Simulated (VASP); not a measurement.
Input of a VASP 6.6.1 run:

Contents of INCAR:

```
  ALGO = Normal
  EDIFF = 1E-8
  ENCUT = 520
  ISIF = 2
  ISMEAR = 0
  LASPH = T
  LCALCEPS = T
  LCHARG = F
  LMIXTAU = T
  LREAL = F
  LWAVE = F
  METAGGA = R2SCAN
  NELM = 80
  PREC = Accurate
  SIGMA = 0.01
```

KPOINTS

```
k-points
0
Gamma
  6 6 6
```

POSCAR

```
PbO
1.0
    0.0000000000      2.7987768028      2.7987768028
    2.7987768028      0.0000000000      2.7987768028
    2.7987768028      2.7987768028      0.0000000000
Pb O
1 1
Direct
    0.0000000000      0.0000000000      0.0000000000
    0.2500000000      0.2500000000      0.2500000000
```

Potentials or basis: VASP PAW PBE potentials, release 64 (Pb_d, O).

Command:

```bash
$ cat potpaw_PBE.64/Pb_d/POTCAR potpaw_PBE.64/O/POTCAR > POTCAR
$ mpirun -np 1 vasp_std > vasp.out
```

Estimate the electronic dielectric tensor (diagonal).

6.84.

Predict the Born charges (mean of the diagonal).

Pb +2.30; O -2.30 e.

Estimate the band gap on the k mesh.

0.65 eV, indirect (least direct gap 0.79 eV).

Dipole moments of the cell (e·Å, modulo the quantum; the electronic one includes what the last applied field induces): ionic 8.396, 8.396, 8.396; electronic 0.024, 0.024, 0.038

Caveat: the gap is small at this level, so the dielectric constant is sensitive to it; spin-orbit coupling is left out, which moves the levels of the heavy elements. r2SCAN opens gaps a little over a GGA but as a rule still falls short of measured ones.

Run time: the VASP run behind this (2 atoms in its input) took 38 min of wall time on one MPI rank of Intel Xeon Platinum 8488C (Sapphire Rapids). The host was shared with other jobs, which can slow a run.

Follow-up:

There is a warning in the output of the VASP run above:

```
One or more components of EFIELD_PEAD are too large for comfort. In
all probability, you are too near to the onset of Zener tunneling.
Possible SOLUTIONS:
) Choose a smaller electric field.
) Use a less dense grid of k-points.
```

The finite field is too strong for this gap and k mesh. Near the onset of Zener tunnelling the polarised state is no longer stable, and the response needn't be linear. A weaker field also needs a tight EDIFF, as the signal shrinks with it.

The run was repeated with this line in the INCAR, and nothing else changed:

```
EFIELD_PEAD = 0.002 0.002 0.002
```

The warning no longer appears.

|  | first run | second run |
| --- | --- | --- |
| electronic dielectric constant, mean of the diagonal | 6.84 | 6.74 |
| largest Born charge in size, mean of the diagonal (e) | 2.30 | 2.35 |

With the change the largest Born charge rises by 0.05 e and the dielectric constant falls by 0.10 (1.5 %). The weaker field's signal is nearer the noise of the electronic convergence, so the difference is a guide to the uncertainty rather than a correction.

Both runs used VASP 6.6.1, the later one in a build with local bug fixes that don't change this comparison. The second took 11 min on one core of an Intel Xeon 6975P-C, on a shared host.
